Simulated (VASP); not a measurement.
# Quasiparticle energies of MoS2 in VASP, part 2 of 4

Wanted: how far GW moves the Kohn-Sham levels of MoS2. The cell has space group P6_3/mmc. The start is a cell from a database of measured crystal structures.

VASP 6.6.1, plane waves and PAW; the level of theory is named at each step.

So far. Step 2 (Ground state): The cell has a gap of 0.872 eV on mesh and path. Spin-orbit coupling is left out, which can shift or reorder these edges. Step 3 (Empty bands, functional PBE): WAVECAR now holds 544 bands for 52 electrons. Its independent-particle dielectric tensor has xx, yy, zz = 16.7, 16.7, 10.0 on this mesh, which isn't tested for convergence in mesh or bands and lacks local fields.

The database entry behind the starting cell differs from later determinations by our own check (about 0.3 % long), so it need not match the best structure at ambient conditions.

**4. evGW0**

This step: evGW0 on PBE, no spin polarisation; plane waves and PAW (Mo_sv_GW, S_GW) (VASP 6.6.1).

The lowest NBANDSGW levels in G are updated for four passes while W stays fixed, so the result depends less on the starting levels.

The input, INCAR:

```
SYSTEM = MoS2
PREC = Accurate
ENCUT = 370
ISMEAR = 0
SIGMA = 0.01
LREAL = .FALSE.
GGA = PE
NBANDS = 544
ALGO = EVGW0
NELMGW = 4
ENCUTGW = 170
NOMEGA = 48
PRECFOCK = Fast
NBANDSGW = 40
LWAVE = .FALSE.
LCHARG = .FALSE.
```

The input, POSCAR:

```
MoS2
1.0
    3.1690000000      0.0000000000      0.0000000000
   -1.5845000000      2.7444345046      0.0000000000
    0.0000000000      0.0000000000     12.3240000000
Mo S
2 4
Direct
    0.3333333333      0.6666666667      0.2500000000
    0.6666666667      0.3333333333      0.7500000000
    0.3333333333      0.6666666667      0.6230000000
    0.6666666667      0.3333333333      0.1230000000
    0.3333333333      0.6666666667      0.8770000000
    0.6666666667      0.3333333333      0.3770000000
```

The input, KPOINTS:

```
Automatic mesh
0
Gamma
6 6 2
0 0 0
```

Potentials, in the order of the species: Mo_sv_GW and S_GW (PBE family, release 64).

On the command line:

```bash
$ mpirun -np 8 vasp_std
```

Output:

```text
[banner, memory and clock lines left out]
running    8 mpi-ranks, on    1 nodes
 distrk:  each k-point on    8 cores,    1 groups
 distr:  one band on    1 cores,    8 groups

 POSCAR found type information on POSCAR MoS
 POSCAR found :  2 types and       6 ions
 [... a notice as in an earlier step ...]

|                                                                             |
|           W    W    AA    RRRRR   N    N  II  N    N   GGGG   !!!           |
|           W    W   A  A   R    R  NN   N  II  NN   N  G    G  !!!           |
|           W    W  A    A  R    R  N N  N  II  N N  N  G       !!!           |
|           W WW W  AAAAAA  RRRRR   N  N N  II  N  N N  G  GGG   !            |
|           WW  WW  A    A  R   R   N   NN  II  N   NN  G    G                |
|           W    W  A    A  R    R  N    N  II  N    N   GGGG   !!!           |
|                                                                             |
|     The default for ENCUTGWSOFT is different in this version of VASP.       |
|     please manually set ENCUTGWSOFT =170 in the INCAR file.                 |
|                                                                             |

 LDA part: xc-table for (Slater+PW92), standard interpolation
 found WAVECAR, reading the header
 POSCAR, INCAR and KPOINTS ok, starting setup
 FFT: planning ... GRIDC
 FFT: planning ... GRID_SOFT
 FFT: planning ... GRID
 reading WAVECAR
 the WAVECAR file was read successfully
 initial charge from wavefunction
 available memory per node:     53.91 GB, setting MAXMEM to     55200

 The Fermi energy was updated, please check that it is located mid-gap
 values below the HOMO (VB) or above the LUMO (CB) will cause erroneous energies
 E-fermi :   7.9077

 calculate exact exchange contribution
 the WAVEDER file was read successfully
|                                                                             |
|           W    W    AA    RRRRR   N    N  II  N    N   GGGG   !!!           |
|           W    W   A  A   R    R  NN   N  II  NN   N  G    G  !!!           |
|           W    W  A    A  R    R  N N  N  II  N N  N  G       !!!           |
|           W WW W  AAAAAA  RRRRR   N  N N  II  N  N N  G  GGG   !            |
|           WW  WW  A    A  R   R   N   NN  II  N   NN  G    G                |
|           W    W  A    A  R    R  N    N  II  N    N   GGGG   !!!           |
|                                                                             |
|     Automatic setting of frequency mesh for GW failed. Frequency mesh       |
|     properly not suitable for determining QP energies. Consider             |
|     increasing number of kpoints.                                           |
|                                                                             |

energies w=
    0.000    0.000    0.926    0.000    1.848    0.000    2.762    0.000
    3.665    0.000    4.556    0.000    5.432    0.000    6.291    0.000
    7.135    0.000    7.963    0.000    8.776    0.000    9.576    0.000
   10.365    0.000   11.144    0.000   11.917    0.000   12.685    0.000
   13.453    0.000   14.223    0.000   14.999    0.000   15.784    0.000
   16.583    0.000   17.401    0.000   18.241    0.000   19.110    0.000
   20.013    0.000   20.960    0.000   21.957    0.000   23.015    0.000
   24.146    0.000   25.363    0.000   26.684    0.000   28.130    0.000
   29.730    0.000   31.516    0.000   33.530    0.000   35.831    0.000
   38.495    0.000   41.625    0.000   45.366    0.000   49.926    0.000
   55.617    0.000   62.927    0.000   72.659    0.000   86.247    0.000
  106.508    0.000  139.862    0.000  204.770    0.000  384.998    0.000
 responsefunction array rank=     568
 LDA part: xc-table for (Slater+PW92), standard interpolation

 min. memory requirement per mpi rank    666.7 MB, per node   5333.6 MB

 allocating   6 responsefunctions rank=   568
 shmem allocating  48 responsefunctions rank=   568
 response function shared by NCSHMEM nodes    1
 Doing            6  frequencies on each core in blocks of           48
NQ=   1    0.0000    0.0000    0.0000,
|.........|.........|.........|.........|.........|.........|.........|.........
 performed       2548000 updates of chi_q(r,r)
 total number of BLAS operations       6145.38 Gflops
NQ=   2    0.1667   -0.0000    0.0000,
|.........|.........|.........|.........|.........|.........|.........|.........
 performed       7098000 updates of chi_q(r,r)
 total number of BLAS operations      17238.05 Gflops
NQ=   3    0.3333   -0.0000    0.0000,
|.........|.........|.........|.........|.........|.........|.........|.........
 performed      11648000 updates of chi_q(r,r)
 total number of BLAS operations      27696.98 Gflops
NQ=   4    0.5000   -0.0000    0.0000,
|.........|.........|.........|.........|.........|.........|.........|.........
 performed      15067000 updates of chi_q(r,r)
 total number of BLAS operations      35496.73 Gflops
NQ=   5    0.1667    0.1667    0.0000,
|.........|.........|.........|.........|.........|.........|.........|.........
 performed      19617000 updates of chi_q(r,r)
 total number of BLAS operations      45994.73 Gflops
NQ=   6    0.3333    0.1667    0.0000,
|.........|.........|.........|.........|.........|.........|.........|.........
 performed      24689000 updates of chi_q(r,r)
 total number of BLAS operations      57394.40 Gflops
NQ=   7    0.3333    0.3333    0.0000,
|.........|.........|.........|.........|.........|.........|.........|.........
 performed      27672000 updates of chi_q(r,r)
 total number of BLAS operations      64355.18 Gflops
NQ=   8    0.0000    0.0000    0.5000,
|.........|.........|.........|.........|.........|.........|.........|.........
 performed      30220000 updates of chi_q(r,r)
 total number of BLAS operations      70887.03 Gflops
NQ=   9    0.1667   -0.0000    0.5000,
|.........|.........|.........|.........|.........|.........|.........|.........
 performed      34770000 updates of chi_q(r,r)
 total number of BLAS operations      81979.70 Gflops
NQ=  10    0.3333   -0.0000    0.5000,
|.........|.........|.........|.........|.........|.........|.........|.........
 performed      39320000 updates of chi_q(r,r)
 total number of BLAS operations      92438.64 Gflops
NQ=  11    0.5000   -0.0000    0.5000,
|.........|.........|.........|.........|.........|.........|.........|.........
 performed      42739000 updates of chi_q(r,r)
 total number of BLAS operations     100533.25 Gflops
NQ=  12    0.1667    0.1667    0.5000,
|.........|.........|.........|.........|.........|.........|.........|.........
 performed      47289000 updates of chi_q(r,r)
[...]
total number of BLAS operations      81979.70 Gflops
NQ=  10    0.3333   -0.0000    0.5000,
|.........|.........|.........|.........|.........|.........|.........|.........
 performed      39320000 updates of chi_q(r,r)
 total number of BLAS operations      92438.64 Gflops
NQ=  11    0.5000   -0.0000    0.5000,
|.........|.........|.........|.........|.........|.........|.........|.........
 performed      42739000 updates of chi_q(r,r)
 total number of BLAS operations     100533.25 Gflops
NQ=  12    0.1667    0.1667    0.5000,
|.........|.........|.........|.........|.........|.........|.........|.........
 performed      47289000 updates of chi_q(r,r)
 total number of BLAS operations     110914.28 Gflops
NQ=  13    0.3333    0.1667    0.5000,
|.........|.........|.........|.........|.........|.........|.........|.........
 performed      52361000 updates of chi_q(r,r)
 total number of BLAS operations     122573.51 Gflops
NQ=  14    0.3333    0.3333    0.5000,
|.........|.........|.........|.........|.........|.........|.........|.........
 performed      55344000 updates of chi_q(r,r)
 total number of BLAS operations     129380.47 Gflops
 resolving degeneracies of screened two electron integrals

 calculate QP shifts <psi_nk| G(iteration)W_0 |psi_nk>: iteration 2
 allocating   6 responsefunctions rank=   568
 shmem allocating  48 responsefunctions rank=   568
 response function shared by NCSHMEM nodes    1
 Doing            6  frequencies on each core in blocks of           48
NQ=   1    0.0000    0.0000    0.0000,
|.........|.........|.........|.........|.........|.........|.........|.........
 performed       2548000 updates of chi_q(r,r)
 total number of BLAS operations       6145.38 Gflops
NQ=   2    0.1667   -0.0000    0.0000,
|.........|.........|.........|.........|.........|.........|.........|.........
 performed       7098000 updates of chi_q(r,r)
 total number of BLAS operations      17238.05 Gflops
NQ=   3    0.3333   -0.0000    0.0000,
|.........|.........|.........|.........|.........|.........|.........|.........
 performed      11648000 updates of chi_q(r,r)
 total number of BLAS operations      27696.98 Gflops
NQ=   4    0.5000   -0.0000    0.0000,
|.........|.........|.........|.........|.........|.........|.........|.........
 performed      15067000 updates of chi_q(r,r)
 total number of BLAS operations      35496.73 Gflops
NQ=   5    0.1667    0.1667    0.0000,
|.........|.........|.........|.........|.........|.........|.........|.........
 performed      19617000 updates of chi_q(r,r)
 total number of BLAS operations      45994.73 Gflops
NQ=   6    0.3333    0.1667    0.0000,
|.........|.........|.........|.........|.........|.........|.........|.........
 performed      24689000 updates of chi_q(r,r)
 total number of BLAS operations      57394.40 Gflops
NQ=   7    0.3333    0.3333    0.0000,
|.........|.........|.........|.........|.........|.........|.........|.........
 performed      27672000 updates of chi_q(r,r)
 total number of BLAS operations      64355.18 Gflops
NQ=   8    0.0000    0.0000    0.5000,
|.........|.........|.........|.........|.........|.........|.........|.........
 performed      30220000 updates of chi_q(r,r)
 total number of BLAS operations      70887.03 Gflops
NQ=   9    0.1667   -0.0000    0.5000,
|.........|.........|.........|.........|.........|.........|.........|.........
 performed      34770000 updates of chi_q(r,r)
 total number of BLAS operations      81979.70 Gflops
NQ=  10    0.3333   -0.0000    0.5000,
|.........|.........|.........|.........|.........|.........|.........|.........
 performed      39320000 updates of chi_q(r,r)
 total number of BLAS operations      92438.64 Gflops
NQ=  11    0.5000   -0.0000    0.5000,
|.........|.........|.........|.........|.........|.........|.........|.........
 performed      42739000 updates of chi_q(r,r)
 total number of BLAS operations     100533.25 Gflops
NQ=  12    0.1667    0.1667    0.5000,
|.........|.........|.........|.........|.........|.........|.........|.........
 performed      47289000 updates of chi_q(r,r)
 total number of BLAS operations     110914.28 Gflops
NQ=  13    0.3333    0.1667    0.5000,
|.........|.........|.........|.........|.........|.........|.........|.........
 performed      52361000 updates of chi_q(r,r)
 total number of BLAS operations     122573.51 Gflops
NQ=  14    0.3333    0.3333    0.5000,
|.........|.........|.........|.........|.........|.........|.........|.........
 performed      55344000 updates of chi_q(r,r)
 total number of BLAS operations     129380.47 Gflops
 resolving degeneracies of screened two electron integrals

 calculate QP shifts <psi_nk| G(iteration)W_0 |psi_nk>: iteration 3
 allocating   6 responsefunctions rank=   568
 shmem allocating  48 responsefunctions rank=   568
 response function shared by NCSHMEM nodes    1
 Doing            6  frequencies on each core in blocks of           48
NQ=   1    0.0000    0.0000    0.0000,
|.........|.........|.........|.........|.........|.........|.........|.........
 performed       2548000 updates of chi_q(r,r)
 total number of BLAS operations       6145.38 Gflops
NQ=   2    0.1667   -0.0000    0.0000,
|.........|.........|.........|.........|.........|.........|.........|.........
 performed       7098000 updates of chi_q(r,r)
 total number of BLAS operations      17238.05 Gflops
NQ=   3    0.3333   -0.0000    0.0000,
|.........|.........|.........|.........|.........|.........|.........|.........
 performed      11648000 updates of chi_q(r,r)
 total number of BLAS operations      27696.98 Gflops
NQ=   4    0.5000   -0.0000    0.0000,
|.........|.........|.........|.........|.........|.........|.........|.........
 performed      15067000 updates of chi_q(r,r)
 total number of BLAS operations      35496.73 Gflops
NQ=   5    0.1667    0.1667    0.0000,
|.........|.........|.........|.........|.........|.........|.........|.........
 performed      19617000 updates of chi_q(r,r)
 total number of BLAS operations      45994.73 Gflops
NQ=   6    0.3333    0.1667    0.0000,
|.........|.........|.........|.........|.........|.........|.........|.........
 performed      24689000 updates of chi_q(r,r)
 total number of BLAS operations      57394.40 Gflops
NQ=   7    0.3333    0.3333    0.0000,
|.........|.........|.........|.........|.........|.........|.........|.........
 performed      27672000 updates of chi_q(r,r)
 total number of BLAS operations      64355.18 Gflops
NQ=   8    0.0000    0.0000    0.5000,
|.........|.........|.........|.........|.........|.........|.........|.........
 performed      30220000 updates of chi_q(r,r)
 total number of BLAS operations      70887.03 Gflops
NQ=   9    0.1667   -0.0000    0.5000,
|.........|.........|.........|.........|.........|.........|.........|.........
 performed      34770000 updates of chi_q(r,r)
 total number of BLAS operations      81979.70 Gflops
NQ=  10    0.3333   -0.0000    0.5000,
|.........|.........|.........|.........|.........|.........|.........|.........
 performed      39320000 updates of chi_q(r,r)
 total number of BLAS operations      92438.64 Gflops
NQ=  11    0.5000   -0.0000    0.5000,
|.........|.........|.........|.........|.........|.........|.........|.........
 performed      42739000 updates of chi_q(r,r)
 total number of BLAS operations     100533.25 Gflops
NQ=  12    0.1667    0.1667    0.5000,
|.........|.........|.........|.........|.........|.........|.........|.........
 performed      47289000 updates of chi_q(r,r)
 total number of BLAS operations     110914.28 Gflops
NQ=  13    0.3333    0.1667    0.5000,
|.........|.........|.........|.........|.........|.........|.........|.........
 performed      52361000 updates of chi_q(r,r)
 total number of BLAS operations     122573.51 Gflops
NQ=  14    0.3333    0.3333    0.5000,
|.........|.........|.........|.........|.........|.........|.........|.........
 performed      55344000 updates of chi_q(r,r)
 total number of BLAS operations     129380.47 Gflops
 resolving degeneracies of screened two electron integrals

 calculate QP shifts <psi_nk| G(iteration)W_0 |psi_nk>: iteration 4
 entering main loop
```

Elapsed: 79 min, on 8 MPI ranks of Intel Xeon 6975P-C (Granite Rapids), shared host; peak memory 5.8 GiB.

**Rerun on a finer frequency grid**

One thing was left open. The log of the run of step 4 says:

```text
 -----------------------------------------------------------------------------
|                                                                             |
|           W    W    AA    RRRRR   N    N  II  N    N   GGGG   !!!           |
|           W    W   A  A   R    R  NN   N  II  NN   N  G    G  !!!           |
|           W    W  A    A  R    R  N N  N  II  N N  N  G       !!!           |
|           W WW W  AAAAAA  RRRRR   N  N N  II  N  N N  G  GGG   !            |
|           WW  WW  A    A  R   R   N   NN  II  N   NN  G    G                |
|           W    W  A    A  R    R  N    N  II  N    N   GGGG   !!!           |
|                                                                             |
|     Automatic setting of frequency mesh for GW failed. Frequency mesh       |
|     properly not suitable for determining QP energies. Consider             |
|     increasing number of kpoints.                                           |
|                                                                             |
 -----------------------------------------------------------------------------
```

NOMEGA = 48 has to cover frequencies up to 385 eV, and near 10 eV its points are 0.79 eV apart. Its first step, 0.93 eV, is too large beside a starting gap of 0.88 eV. The warning suggests more k points, but the grid itself can be refined on the same mesh. Unless CSHIFT is set, fewer frequencies also mean a wider broadening of the response, and a wide broadening shifts the quasiparticle levels.

The rerun takes more frequencies, sets the end of the grid's dense part (OMEGAMAX), and fixes CSHIFT so that grid and broadening can be tested one at a time. After a fresh ground state and empty bands, the GW step runs with these changes:

```diff
-NOMEGA = 48
+NOMEGA = 384
+MAXMEM = 1400
+OMEGAMAX = 30
+CSHIFT = 0.2
```

MAXMEM only caps each rank's memory. Started by `mpirun -np 32 vasp_std`, it gives these band edges in OUTCAR:

```text
 k-point   1 :       0.0000    0.0000    0.0000
  band No. old QP-enery  QP-energies   sigma(KS)   T+V_ion+V_H  V^pw_x(r,r')   Z            occupation Imag(sigma)
    ...
     26       7.3182       7.3175     -16.4244      23.7416     -16.8259       0.7426       2.0000       0.0159
    ...
 k-point   5 :       0.1667    0.1667    0.0000
  band No. old QP-enery  QP-energies   sigma(KS)   T+V_ion+V_H  V^pw_x(r,r')   Z            occupation Imag(sigma)
    ...
     27       8.6212       8.6216     -14.7450      23.3666     -10.8220       0.7509       0.0000      -0.0388
```

All runs of the test:

| run | NOMEGA | OMEGAMAX (eV) | CSHIFT (eV) | spacing near 10 eV (eV) | grid warning | gap (eV) | wall time |
| --- | --- | --- | --- | --- | --- | --- | --- |
| first run | 48 | default | default | 0.79 | yes | 1.447 | 79 min |
| the same again | 48 | default | default | 0.79 | yes | 1.448 | 2.3 h |
| test | 192 | 30 | 0.4 | 0.31 | no | 1.319 | 1.8 h |
| test | 192 | 30 | 0.2 | 0.31 | no | 1.304 | 75 min |
| rerun | 384 | 30 | 0.2 | 0.15 | no | 1.304 | 1.6 h |

Doubling the grid from 192 to 384 points moves the gap by under 1 meV, and the warning is gone. Halving the broadening from 0.4 to 0.2 eV moves it by 14 meV. The rerun is thus converged in the frequency integration to about 0.02 eV. Differences are taken before rounding. The first run was on 8 MPI ranks of Intel Xeon 6975P-C (Granite Rapids), shared host. The new runs used another build of VASP 6.6.1, on 32 MPI ranks of AMD EPYC (Zen 4) in a virtual machine, shared host.

The quasiparticle gap on this mesh is 1.30 eV, not 1.45 eV: the first grid put it 0.14 eV (11 %) too high. The smallest direct gap goes from 2.29 to 2.15 eV. Any other number above that rests on the quasiparticle levels is still that of the coarse grid. Convergence in the bands, the response cutoff and the k mesh is a separate matter, which this test doesn't settle.

(Part 2 of 4 ends here.)

[Lines on the potential files, build, host, timing and source positions are cut from VASP's logs without a mark.]

[Logs are printed without paths, hosts, clocks, repeated set-up lines and the standing remarks that a program may print on its own settings, such as how far it seeks lower states.]

[Hosts, paths, dates, database ids (printed as entryN), source tags and the programs' standing remarks are cut or masked in the printed files.]

[Pressures printed for these runs are not shown converged in the cutoff: they can be off by several GPa and have the wrong sign.]
